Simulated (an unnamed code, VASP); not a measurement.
## Al5As in VASP and in the unnamed code

INCAR

```
  PREC = Accurate
  ENCUT = 600
  EDIFF = 1E-6
  ISMEAR = 0
  SIGMA = 0.1
  LREAL = F
  LASPH = T
  NELM = 60
  ALGO = Fast
  ISIF = 3
  LWAVE = F
  LCHARG = F
  GGA = PE
  IBRION = 2
  NSW = 90
  EDIFFG = -0.04
```

Contents of KPOINTS:

```
Automatic mesh
0
Gamma
  4 4 4
```

The input POSCAR:

```
Al5As
1.0
    3.3324504100     -3.3731463000      0.0000000000
    3.3324504100      3.3731463000      0.0000000000
    0.0000000000      0.0000000000      5.2774352400
Al As
5 1
Direct
    0.0000000000      0.0000000000      0.0000000000
    0.3233465300      0.6766534700      0.2384991700
    0.6766534700      0.3233465300      0.2384991700
    0.3233465300      0.6766534700      0.7615008300
    0.6766534700      0.3233465300      0.7615008300
    0.0000000000      0.0000000000      0.5000000000
```

Input for the unnamed code:

```yaml
crystal:
  lattice:
    - [3.33245041, -3.3731463, 0.0]
    - [3.33245041, 3.3731463, 0.0]
    - [0.0, 0.0, 5.27743524]
  atoms:
    - { symbol: Al, position: [0.0, 0.0, 0.0] }
    - { symbol: Al, position: [0.32334653, 0.67665347, 0.23849917] }
    - { symbol: Al, position: [0.67665347, 0.32334653, 0.23849917] }
    - { symbol: Al, position: [0.32334653, 0.67665347, 0.76150083] }
    - { symbol: Al, position: [0.67665347, 0.32334653, 0.76150083] }
    - { symbol: As, position: [0.0, 0.0, 0.5] }
basis:
  ecutwfc: 420
kpoints:
  mp_grid: { grid: [4, 4, 4] }
hamiltonian:
  xc: pbe
scf:
  occupations: { method: gaussian, width: 0.1 }
  lower_state_search: "off"
output:
  forces: true
  stress: true
  eigenvalues: true
relax:
  adjacent_minimum: "off"
  f_tol: 0.04
  max_steps: 70
  cell: { stress_tol: 0.4 }
```

Alike in both runs: task relaxation of cell and atoms; functional PBE; k mesh 4 × 4 × 4; occupations gaussian, width 0.1 eV; no spin polarisation.

```csv
,VASP,unnamed code
version,VASP 6.6.1,unnamed code
potentials or method,"VASP PAW PBE potentials, release 64 (Al, As), cutoff 600 eV","scalar-relativistic, plane waves, PAW"
valence electrons in the cell,20,30
```

|  | VASP | unnamed code | unnamed code less VASP |
| --- | --- | --- | --- |
| gap on the k mesh at the Fermi level, each at its own relaxed structure (eV) | none | none | - |
| relaxed volume (Å³/atom) | 18.16 | 18.14 | -0.027 |
| relaxed cell length with the largest relative difference (Å) | 4.768 | 4.776 | +0.0086 |

A gap of «none» marks a metal or a gap that the smearing closes. VASP's potentials hold 20 valence electrons a cell and the unnamed code's 30, so a difference there can come from the potentials and not from the codes.

Noted on VASP's run: too few bands were computed for a metal, which may touch its energy and stress.

Run times:

|  | VASP | unnamed code |
| --- | --- | --- |
| wall time | not given | 48 s |
| run on | 1 core | 1 thread |
| processor | Intel Xeon 6975P-C (Granite Rapids) | Arm Neoverse V1 |
| launch command | `mpirun -np 1 vasp_std > vasp.out` | `dft run input.yaml --threads 1 --pin off --max-ram 2560MiB --backend cpu --events-out ev --progress --plain --runs-dir out` |

Each time is that of a single run on a shared host, so it is rough. The unnamed code's time covers its whole relaxation, of 13 steps. The unnamed code was a development build. These times show the scale of the cost.

A second look at the settings:

There is a warning in the output of the VASP run above:

```
Your highest band is occupied at some k-points! Unless you are
performing a calculation for an insulator or semiconductor, without
unoccupied bands, you have included TOO FEW BANDS!! Please increase
the parameter NBANDS in file INCAR to ensure that the highest band
is unoccupied at all k-points. It is always recommended to include
a few unoccupied bands to accelerate the convergence of
molecular-dynamics runs (even for insulators or semiconductors),
since the presence of unoccupied bands improves wavefunction
prediction and helps to suppress 'band-crossings'.
```

With 14 bands the highest one wasn't always empty. A run without an empty band can't tell whether further states should be occupied, and if they should, its results are off.

The run was repeated with this line in the INCAR, and nothing else changed:

```
NBANDS = 20
```

The warning no longer appears.

|  | first run | second run |
| --- | --- | --- |
| relaxed volume per atom (Å³) | 18.16 | 18.16 |
| relaxed length of the first cell vector (Å) | 4.768 | 4.768 |

Here the values hardly move, which could only be known by checking.

Both runs used VASP 6.6.1, the later one in a build with local bug fixes.
